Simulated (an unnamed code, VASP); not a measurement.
# Cross-check of TiSe2 between VASP and the unnamed code, part 2 of 2

Aim: how closely do two programs agree when they are given the same cell, functional and k mesh? The cell is taken from a series of runs on this material, whose earlier steps may have relaxed, scaled, displaced or heated it; both programs get it as it stands.

VASP 6.6.1 and the unnamed code.

So far: Set-up; the unnamed code: zone-centre phonons, PBEsol.

## Step 3: VASP: zone-centre phonons, PBEsol

Level of this step: PBEsol, no spin polarisation; plane waves and PAW (Ti_sv, Se) (VASP).

The same cell, functional, mesh and smearing now go to VASP, with its own data sets.

Lines of VASP's logs that name or quote its potential files are left out.

INCAR

```
SYSTEM = TiSe2
PREC = Accurate
ENCUT = 500
EDIFF = 1E-08
NELM = 120
ISMEAR = 1
SIGMA = 0.2
LREAL = .FALSE.
ALGO = Normal
GGA = PS
NBANDS = 18
LASPH = .TRUE.
LORBIT = 11
LWAVE = .FALSE.
LCHARG = .FALSE.
ISIF = 2
LDIPOL = .TRUE.
IDIPOL = 3
DIPOL = 0.5 0.5 0.334
LVHAR = .TRUE.
IBRION = 8
GGA_COMPAT = .FALSE.
NELMDL = -8
KPAR = 2
```

POSCAR

```
TiSe2
1.0
    3.3966997117      0.0000000000      0.0000000000
   -1.6983498558      3.0016614687      0.0000000000
    0.0000000000      0.0000000000     29.9272000000
Ti Se
1 2
Direct
    0.0000000000      0.0000000000      0.3341441899
    0.3317313469      0.6634626938      0.3864948263
    0.6682686531      0.3365373062      0.2817935535
```

KPOINTS

```
Automatic mesh
0
Gamma
15 15 1
0 0 0
```

Potentials, in the order of the species: Ti_sv and Se (PBE family, release 64).

Run with:

```bash
$ mpirun -np 2 vasp_std
```

Numbers of over 12 decimals in the logs are rounded to 6 here.

The program printed:

```text
[banner, memory and clock lines left out]
running    2 mpi-ranks, on    1 nodes
 distrk:  each k-point on    1 cores,    2 groups
 distr:  one band on    1 cores,    1 groups

 POSCAR found type information on POSCAR TiSe
 POSCAR found :  2 types and       3 ions
|                                                                             |
|               ----> ADVICE to this user running VASP <----                  |
|                                                                             |
|     You enforced a specific xc type in the INCAR file but a different       |
|     [... a line on the potential file left out ...]
|     I HOPE YOU KNOW WHAT YOU ARE DOING!                                     |
|                                                                             |

 LDA part: xc-table for (Slater+PW92), standard interpolation
 POSCAR, INCAR and KPOINTS ok, starting setup
 FFT: planning ... GRIDC
 FFT: planning ... GRID_SOFT
 FFT: planning ... GRID
 WAVECAR not read
 entering main loop
       N       E                     dE             d eps       ncg     rms          rms(c)
DAV:   1     0.169667695064E+03    0.16967E+03   -0.10391E+04  2816   0.970E+02
DAV:   2     0.234654064909E+01   -0.16732E+03   -0.16330E+03  3070   0.238E+02
DAV:   3    -0.210931853718E+02   -0.23440E+02   -0.23229E+02  3972   0.832E+01
[... 3 lines left out ...]
DAV:   7    -0.222795713299E+02   -0.28210E-04   -0.28210E-04  3472   0.703E-02
DAV:   8    -0.222795715762E+02   -0.24634E-06   -0.24651E-06  3422   0.763E-03    0.128E+01
DAV:   9    -0.207890216700E+02    0.14905E+01   -0.30395E+01  2660   0.434E+01    0.103E+01
DAV:  10    -0.198662540991E+02    0.92277E+00   -0.23491E+01  3030   0.345E+01    0.563E+00
DAV:  11    -0.193875793236E+02    0.47867E+00   -0.34229E+00  2534   0.150E+01    0.141E+00
DAV:  12    -0.193718034813E+02    0.15776E-01   -0.13146E-01  2584   0.293E+00    0.732E-01
DAV:  13    -0.193661254423E+02    0.56780E-02   -0.20920E-02  2938   0.106E+00    0.294E-01
DAV:  14    -0.193647951065E+02    0.13303E-02   -0.25122E-03  3086   0.399E-01    0.953E-02
[...]
DAV:  24    -0.193655963135E+02   -0.12960E-04   -0.67641E-07  2738   0.390E-03    0.588E-04
DAV:  25    -0.193656017841E+02   -0.54706E-05   -0.20488E-07  2880   0.156E-03    0.406E-04
DAV:  26    -0.193656036898E+02   -0.19057E-05   -0.36380E-08  2660   0.955E-04    0.363E-04
DAV:  27    -0.193656048317E+02   -0.11419E-05   -0.31452E-08  2388   0.123E-03    0.234E-04
DAV:  28    -0.193656049699E+02   -0.13819E-06   -0.76199E-10  2088   0.341E-04    0.129E-04
DAV:  29    -0.193656050965E+02   -0.12664E-06   -0.94455E-10  1760   0.252E-04    0.432E-05
DAV:  30    -0.193656051125E+02   -0.15943E-07    0.78029E-10  1704   0.106E-04    0.267E-05
DAV:  31    -0.193656051190E+02   -0.65065E-08    0.88645E-10  1406   0.471E-05
   1 F= -.19365605E+02 E0= -.19366210E+02  d E =0.181491E-02
 Linear response reoptimize wavefunctions to high precision
DAV:   1    -0.193656051196E+02   -0.65074E-09    0.93819E-10  1792   0.201E-05
DAV:   2    -0.193656051196E+02    0.36380E-11    0.94985E-10  1518   0.751E-06
 Linear response DOF=           6
 Linear response progress:
  Degree of freedom:   1/  6
       N       E                     dE             d eps       ncg     rms          rms(c)
RMM:   1    -0.712882653087E+00   -0.71288E+00    0.12866E+01  2323   0.132E+02
RMM:   2    -0.682528452148E+00    0.30354E-01   -0.32820E-01  3976   0.464E+00    0.229E-01
RMM:   3    -0.679967319627E+00    0.25611E-02   -0.23996E-02  4541   0.104E+00    0.116E-01
RMM:   4    -0.679973544135E+00   -0.62245E-05   -0.15253E-02  5421   0.497E-01    0.324E-02
RMM:   5    -0.681244361668E+00   -0.12708E-02   -0.11960E-03  5643   0.183E-01    0.164E-02
RMM:   6    -0.681802449860E+00   -0.55809E-03   -0.39431E-04  5487   0.881E-02    0.125E-02
[...]
first order change of Fermi-energy   0.57862E-02
 force on displaced ion       1 direction 2 :  -0.000  -3.511   0.378
 Linear response progress:
  Degree of freedom:   3/  6
       N       E                     dE             d eps       ncg     rms          rms(c)
RMM:   1    -0.761702597359E+00   -0.76170E+00    0.21765E+01  2312   0.135E+02
RMM:   2    -0.773806270697E+00   -0.12104E-01   -0.31411E-01  4097   0.402E+00    0.443E-01
RMM:   3    -0.749386850478E+00    0.24419E-01   -0.69051E-02  4519   0.134E+00    0.323E-01
RMM:   4    -0.743327249333E+00    0.60596E-02   -0.14579E-02  4579   0.561E-01    0.104E-01
RMM:   5    -0.743496483435E+00   -0.16923E-03   -0.30636E-03  4970   0.273E-01    0.434E-02
RMM:   6    -0.743798171358E+00   -0.30169E-03   -0.80212E-04  5594   0.124E-01    0.301E-02
RMM:   7    -0.744434211054E+00   -0.63604E-03   -0.24109E-04  5181   0.738E-02    0.939E-03
RMM:   8    -0.744463046143E+00   -0.28835E-04   -0.10072E-04  5675   0.369E-02    0.542E-03
RMM:   9    -0.744643887203E+00   -0.18084E-03   -0.54821E-05  4979   0.273E-02    0.459E-03
RMM:  10    -0.744759664056E+00   -0.11578E-03   -0.36740E-05  5134   0.201E-02    0.191E-03
RMM:  11    -0.744801043177E+00   -0.41379E-04   -0.25435E-05  5355   0.144E-02    0.142E-03
[...]
RMM:  14    -0.744843001074E+00   -0.53793E-05   -0.86502E-06  5491   0.655E-03    0.244E-04
[...]
RMM:  26    -0.744826872334E+00   -0.28740E-07   -0.17887E-06  6093   0.108E-03    0.885E-05
RMM:  27    -0.744826892846E+00   -0.20512E-07   -0.12905E-06  5876   0.988E-04    0.995E-05
RMM:  28    -0.744826910997E+00   -0.18151E-07   -0.11301E-06  5752   0.904E-04    0.112E-04
RMM:  29    -0.744826935361E+00   -0.24364E-07   -0.73713E-07  5387   0.831E-04    0.120E-04
RMM:  30    -0.744826952809E+00   -0.17449E-07   -0.20617E-07  5514   0.766E-04    0.127E-04
RMM:  31    -0.744826965112E+00   -0.12303E-07   -0.66066E-07  5112   0.706E-04    0.135E-04
RMM:  32    -0.744826977901E+00   -0.12788E-07   -0.89185E-07  5342   0.655E-04    0.146E-04
RMM:  33    -0.744826988354E+00   -0.10453E-07   -0.62030E-07  5206   0.607E-04    0.151E-04
 first order change of Fermi-energy   0.26580E+00
 force on displaced ion       1 direction 3 :   0.000   0.281 -33.613
 Linear response progress:
  Degree of freedom:   4/  6
       N       E                     dE             d eps       ncg     rms          rms(c)
RMM:   1    -0.789013900520E-01   -0.78901E-01   -0.11946E-02  9967   0.148E+00
RMM:   2    -0.737951765160E-01    0.51062E-02   -0.50694E-03  7929   0.393E-01    0.747E-02
RMM:   3    -0.741208226762E-01   -0.32565E-03   -0.13365E-03  9394   0.145E-01    0.435E-02
RMM:   4    -0.745280364436E-01   -0.40721E-03   -0.32316E-04  9408   0.817E-02    0.833E-03
RMM:   5    -0.745176853554E-01    0.10351E-04   -0.98439E-05 10025   0.374E-02    0.580E-03
RMM:   6    -0.745180114883E-01   -0.32613E-06   -0.18837E-05  9736   0.183E-02    0.345E-03
RMM:   7    -0.745213880274E-01   -0.33765E-05   -0.53171E-06  9846   0.931E-03    0.204E-03
RMM:   8    -0.745261719399E-01   -0.47839E-05   -0.21008E-06 10213   0.481E-03    0.756E-04
RMM:   9    -0.745275776993E-01   -0.14058E-05    0.18135E-07 10723   0.243E-03    0.262E-04
RMM:  10    -0.745282261079E-01   -0.64841E-06   -0.30181E-08 10895   0.118E-03    0.104E-04
RMM:  11    -0.745285200461E-01   -0.29394E-06    0.47921E-07 10951   0.645E-04    0.262E-05
RMM:  12    -0.745284141209E-01    0.10593E-06   -0.26194E-07 10949   0.369E-04    0.184E-05
RMM:  13    -0.745284112780E-01    0.28429E-08   -0.49212E-08 10908   0.224E-04    0.727E-06
 first order change of Fermi-energy  -0.11227E-02
 force on displaced ion       2 direction 1 :  -3.555   0.002  -0.001
 Linear response progress:
  Degree of freedom:   5/  6
       N       E                     dE             d eps       ncg     rms          rms(c)
RMM:   1    -0.797894148771E-01   -0.79789E-01   -0.12476E-02  5664   0.149E+00
RMM:   2    -0.744993585873E-01    0.52901E-02   -0.51093E-03  4531   0.392E-01    0.761E-02
RMM:   3    -0.748306453379E-01   -0.33129E-03   -0.13193E-03  5344   0.145E-01    0.442E-02
[... 10 lines left out ...]
RMM:  14    -0.752423141214E-01    0.10487E-07   -0.28593E-07  6212   0.158E-04    0.656E-06
RMM:  15    -0.752423429783E-01   -0.28857E-07    0.79581E-08  6137   0.113E-04    0.555E-06
RMM:  16    -0.752423507800E-01   -0.78016E-08   -0.27830E-08  6278   0.854E-05    0.317E-06
 first order change of Fermi-energy   0.21968E-02
 force on displaced ion       2 direction 2 :  -0.000  -3.600   0.170
 Linear response progress:
  Degree of freedom:   6/  6
       N       E                     dE             d eps       ncg     rms          rms(c)
RMM:   1    -0.161492421454E+00   -0.16149E+00   -0.16958E-01  4979   0.268E+00
RMM:   2    -0.122853628070E+00    0.38639E-01   -0.26702E-02  4639   0.701E-01    0.226E-01
RMM:   3    -0.118453933841E+00    0.43997E-02   -0.13566E-02  4623   0.468E-01    0.175E-01
[... 8 lines left out ...]
RMM:  12    -0.117688303634E+00   -0.16072E-04   -0.51862E-06  5583   0.276E-03    0.316E-04
RMM:  13    -0.117689332460E+00   -0.10288E-05   -0.34753E-06  5564   0.197E-03    0.231E-04
RMM:  14    -0.117691773695E+00   -0.24412E-05   -0.26625E-06  5778   0.116E-03    0.162E-04
[...]
RMM:  25    -0.117686664511E+00   -0.47855E-07   -0.14167E-07  5837   0.496E-05    0.661E-07
RMM:  26    -0.117686680955E+00   -0.16444E-07   -0.24712E-07  5566   0.482E-05    0.249E-07
RMM:  27    -0.117686689491E+00   -0.85356E-08   -0.23222E-07  5027   0.473E-05    0.225E-07
RMM:  28    -0.117686699545E+00   -0.10054E-07   -0.24824E-07  4923   0.472E-05    0.231E-07
RMM:  29    -0.117686701701E+00   -0.21566E-08   -0.28620E-07  4596   0.468E-05    0.156E-07
RMM:  30    -0.117686702346E+00   -0.64479E-09   -0.23896E-07  4337   0.469E-05    0.132E-07
RMM:  31    -0.117686702186E+00    0.15982E-09   -0.20526E-07  4164   0.468E-05    0.142E-07
RMM:  32    -0.117686702442E+00   -0.25596E-09   -0.20719E-07  4096   0.469E-05    0.847E-08
 first order change of Fermi-energy   0.19482E+00
 force on displaced ion       2 direction 3 :   0.000   0.214  -3.957
 Linear response finished
```

OUTCAR, selected parts (step 3):

```text
ion  position               nearest neighbor table
   1  0.000  0.000  0.334-   2 2.52   3 2.52   3 2.52   2 2.52   3 2.53   2 2.53
   2  0.332  0.663  0.386-   1 2.52   1 2.52   1 2.53
   3  0.668  0.337  0.282-   1 2.52   1 2.52   1 2.53

  LATTYP: Found a base centered orthorhombic cell.
 ALAT       =     3.3966997117
 B/A-ratio  =     1.7673987832
 C/A-ratio  =     8.8106699267

 Subroutine GETGRP returns: Found  4 space group operations
 (whereof  2 operations were pure point group operations)

The static configuration has the point symmetry C_1h.
 The point group associated with its full space group is C_2h.

 Found     64 irreducible k-points:

   k-points           NKPTS =     64   k-points in BZ     NKDIM =     64   number of bands    NBANDS=     18

   dimension x,y,z NGX =    28 NGY =   28 NGZ =  224
   dimension x,y,z NGXF=    56 NGYF=   56 NGZF=  448

   ENCUT  =  500.0 eV  36.75 Ry    6.06 a.u.   6.19  6.29 54.56*2*pi/ulx,y,z

   NELECT =      24.0000    total number of electrons

 k-points in reciprocal lattice and weights: Automatic mesh
   0.00000000  0.00000000  0.00000000       0.004
   0.06666667 -0.00000000  0.00000000       0.018
   0.13333333 -0.00000000  0.00000000       0.018
   0.20000000 -0.00000000  0.00000000       0.018
   0.26666667 -0.00000000  0.00000000       0.018
   0.33333333 -0.00000000  0.00000000       0.018
   0.40000000  0.00000000  0.00000000       0.018
   0.46666667  0.00000000  0.00000000       0.018
   0.00000000  0.06666667  0.00000000       0.009
[...]
0.00000000  0.46666667  0.00000000       0.009
   0.06666667  0.46666667  0.00000000       0.009

 dipolmoment           0.000000      0.000000      0.000000 electrons x Angstroem

 average (electrostatic) potential at core
       1 -84.4008       2 -60.9631       3 -60.9631

  Total        0.9132950      0.2409805      0.0780960      0.0000000     -0.0023428     -0.0000000
  in kB        4.7955313      1.2653408      0.4100664      0.0000000     -0.0123013     -0.0000000
  external PRESSURE =       2.1569795 kB  Pullay stress =       0.0000000 kB

  energy-cutoff  :      500.00
  volume of cell :      305.13
      direct lattice vectors                 reciprocal lattice vectors
     3.396699712  0.000000000  0.000000000     0.294403417  0.166574414  0.000000000
    -1.698349856  3.001661469  0.000000000     0.000000000  0.333148828  0.000000000
     0.000000000  0.000000000 29.927200000     0.000000000  0.000000000  0.033414419

 POSITION                                       TOTAL-FORCE (eV/Angst)
 -----------------------------------------------------------------------------------
      0.00000      0.00000     10.00000         0.000000      0.000000      0.000000
      0.00000      1.99149     11.56671        -0.000000     -0.000795      0.028806
      1.69835      1.01017      8.43329         0.000000      0.000795     -0.028806
 -----------------------------------------------------------------------------------
    total drift:                               -0.000000      0.000000      0.000036

 Eigenvectors and eigenvalues of the dynamical matrix
 ----------------------------------------------------

   1 f  =   13.386676 THz    84.110966 2PiTHz  446.531446 cm-1    55.362818 meV
             X         Y         Z           dx          dy          dz
      0.000000  0.000000 10.000000    -0.000000   -0.012113    0.980425
      0.000000  1.991490 11.566708     0.000000    0.004622   -0.138883
      1.698350  1.010171  8.433292     0.000000    0.004622   -0.138883

   2 f  =    5.895561 THz    37.042904 2PiTHz  196.654757 cm-1    24.382071 meV
             X         Y         Z           dx          dy          dz
      0.000000  0.000000 10.000000    -0.000000    0.000000    0.000000
      0.000000  1.991490 11.566708    -0.000000   -0.020866    0.706799
      1.698350  1.010171  8.433292     0.000000    0.020866   -0.706799

   3 f  =    4.833369 THz    30.368956 2PiTHz  161.223852 cm-1    19.989201 meV
             X         Y         Z           dx          dy          dz
      0.000000  0.000000 10.000000     0.000000    0.875378    0.018167
      0.000000  1.991490 11.566708    -0.000000   -0.341289    0.014592
      1.698350  1.010171  8.433292    -0.000000   -0.341289    0.014592

   4 f  =    4.680030 THz    29.405497 2PiTHz  156.109003 cm-1    19.355041 meV
             X         Y         Z           dx          dy          dz
      0.000000  0.000000 10.000000    -0.876113    0.000000    0.000000
      0.000000  1.991490 11.566708     0.340900   -0.000000    0.000000
      1.698350  1.010171  8.433292     0.340900   -0.000000    0.000000

   5 f  =    4.113289 THz    25.844558 2PiTHz  137.204557 cm-1    17.011189 meV
             X         Y         Z           dx          dy          dz
      0.000000  0.000000 10.000000     0.000000    0.000000   -0.000000
      0.000000  1.991490 11.566708    -0.707107   -0.000000   -0.000000
      1.698350  1.010171  8.433292     0.707107    0.000000    0.000000

   6 f  =    4.101443 THz    25.770128 2PiTHz  136.809423 cm-1    16.962199 meV
             X         Y         Z           dx          dy          dz
      0.000000  0.000000 10.000000    -0.000000   -0.000000   -0.000000
      0.000000  1.991490 11.566708    -0.000000    0.706799    0.020866
      1.698350  1.010171  8.433292     0.000000   -0.706799   -0.020866

   7 f/i=    0.001257 THz     0.007896 2PiTHz    0.041919 cm-1     0.005197 meV
             X         Y         Z           dx          dy          dz
      0.000000  0.000000 10.000000     0.482106   -0.000000   -0.000000
      0.000000  1.991490 11.566708     0.619505   -0.000000   -0.000000
      1.698350  1.010171  8.433292     0.619505   -0.000000   -0.000000

   8 f/i=    0.002693 THz     0.016918 2PiTHz    0.089817 cm-1     0.011136 meV
             X         Y         Z           dx          dy          dz
      0.000000  0.000000 10.000000    -0.000000   -0.482829   -0.000201
      0.000000  1.991490 11.566708    -0.000000   -0.619224   -0.000262
      1.698350  1.010171  8.433292    -0.000000   -0.619224   -0.000262

   9 f/i=    4.226849 THz    26.558077 2PiTHz  140.992513 cm-1    17.480836 meV
             X         Y         Z           dx          dy          dz
      0.000000  0.000000 10.000000    -0.000000   -0.021036    0.196052
      0.000000  1.991490 11.566708     0.000000    0.007876    0.693180
      1.698350  1.010171  8.433292     0.000000    0.007876    0.693180

 ELASTIC MODULI CONTR FROM IONIC RELAXATION (kBar)
 Direction    XX          YY          ZZ          XY          YZ          ZX
 --------------------------------------------------------------------------------
 XX        -104.2078    -73.5272   -170.9242     -0.0000     46.2910      0.0000
 YY         -73.5272    -92.5256   -161.2998     -0.0000    -38.9867     -0.0000
 ZZ        -170.9242   -161.2998   -321.1054     -0.0000      4.1859      0.0000
 XY          -0.0000     -0.0000     -0.0000    -16.9843     -0.0000     45.9502
 YZ          46.2910    -38.9867      4.1859     -0.0000   -146.8625     -0.0000
 ZX           0.0000     -0.0000      0.0000     45.9502     -0.0000   -124.3162
 --------------------------------------------------------------------------------

 vacuum level on the upper side and lower side of the slab         2.112         2.112
```

This run has no spin polarisation, so a moment on Ti, if there is one, isn't seen. Energies printed during the response cycles are not total energies of the cell. The PAW data sets were made with PBE, which is usual practice but a small mismatch for other functionals.

## Step 4: Side by side

Known differences besides the potentials themselves: the unnamed code cuts the interaction across the vacuum, VASP repeats the sheet with a dipole correction (LDIPOL); the data sets hold 44 valence electrons in the unnamed code (on its PAW soft_1 files) and 24 in VASP; the cutoff is 420 eV in the unnamed code and 500 eV in VASP; the unnamed code makes its cores anew for this functional, VASP keeps those of its PBE data sets. Total energies have different zeros and are not compared.

Both answers:

```csv
quantity,unnamed code,VASP,difference
frequency 1 of the sorted lists (cm⁻¹),0.0,-141.0,+141.0
```

That frequency is where the two lists differ most. Here are all the zone-centre modes by rising frequency (cm⁻¹; imaginary ones negative). Three are rigid translations and should lie at zero:

```csv
program,modes
unnamed code,"0.0, 0.0, 0.0, 136.5, 136.7, 154.3, 158.3, 196.3, 315.0"
VASP,"-141.0, -0.1, 0.0, 136.8, 137.2, 156.1, 161.2, 196.7, 446.5"
```

Not compared: the zone-centre modes one by one (VASP has an acoustic mode far from zero). Where the cell holds vacuum, a pressure given here is an average over it and none of the material.

## Step 5: What came out

| Property | Result |
| --- | --- |
| difference in frequency 1 of the sorted lists (zone-centre phonons, PBEsol) | 141 cm⁻¹ |

What this shows: The difference in frequency 1 of the sorted lists is 141 cm⁻¹ (zone-centre phonons, PBEsol). The data sets hold unlike numbers of valence electrons (44 in the unnamed code and 24 in VASP), so part of the differences may come from the potentials. What causes the difference of the zone-centre phonons, PBEsol pair stays open here. Such differences can come from data sets, numerical settings and the points named under the comparisons, not from the functional's error against experiment.

## A fault in the set-up: the dipole correction in a response run

The input of VASP's phonon run in step 3 combines linear response (IBRION = 8) with the dipole correction (LDIPOL). VASP doesn't warn of that, but in this version the combination can spoil the modes that move atoms along the normal. The modes show it: a free slab can be moved in any direction at no cost, so three of them must be zero, yet only two lie within 10 cm⁻¹ of zero.

The rerun leaves the dipole correction out. Changes to INCAR:

```diff
-LDIPOL = .TRUE.
-IDIPOL = 3
-DIPOL = 0.5 0.5 0.334
-LVHAR = .TRUE.
-KPAR = 2
+KPAR = 16
```

KPAR shares the k points among the ranks. Before and after:

| run | LDIPOL |
| --- | --- |
| first run | on |
| rerun | off |
| finite displacements | on |

The modes in cm⁻¹, with imaginary ones negative and each column sorted, so that a row need not be the same vibration throughout:

| no. | first run | rerun | finite displacements | unnamed code, unchanged |
| --- | --- | --- | --- | --- |
| 1 | -141.0 | -0.3 | -0.3 | 0.0 |
| 2 | -0.1 | -0.1 | -0.1 | 0.0 |
| 3 | 0.0 | 0.0 | 0.0 | 0.0 |
| 4 | 136.8 | 136.8 | 137.0 | 136.5 |
| 5 | 137.2 | 137.2 | 137.1 | 136.7 |
| 6 | 156.1 | 155.8 | 155.4 | 154.3 |
| 7 | 161.2 | 160.5 | 159.8 | 158.3 |
| 8 | 196.7 | 196.6 | 196.5 | 196.3 |
| 9 | 446.5 | 315.9 | 315.9 | 315.0 |

Finite displacements (IBRION = 6) are an independent check, and do work with the dipole correction. Row by row, the rerun and that check differ by at most 0.7 cm⁻¹. The first run was on 2 MPI ranks of Intel Xeon 6975P-C (Granite Rapids), shared host. The new runs used another build of VASP 6.6.1, on 16 MPI ranks of AMD EPYC (Zen 3) in a virtual machine, shared host.

Row by row, the first run and the rerun differ most at no. 1 (-141.0 against -0.3 cm⁻¹) and no. 9 (446.5 against 315.9 cm⁻¹). Row by row, the rerun and the unnamed code differ by at most 2.3 cm⁻¹. These values supersede the first ones. Other numbers and conclusions above still rest on the first settings, and may be off too.

[Lines on the potential files, build, host, timing and source positions are cut from VASP's logs without a mark.]

[Logs are printed without paths, hosts, clocks, repeated set-up lines and the standing remarks that a program may print on its own settings, such as how far it seeks lower states.]

[Hosts, paths, dates, database ids (printed as entryN), source tags and the programs' standing remarks are cut or masked in the printed files.]

[VASP runs that did not converge can be left out without a line of their own.]
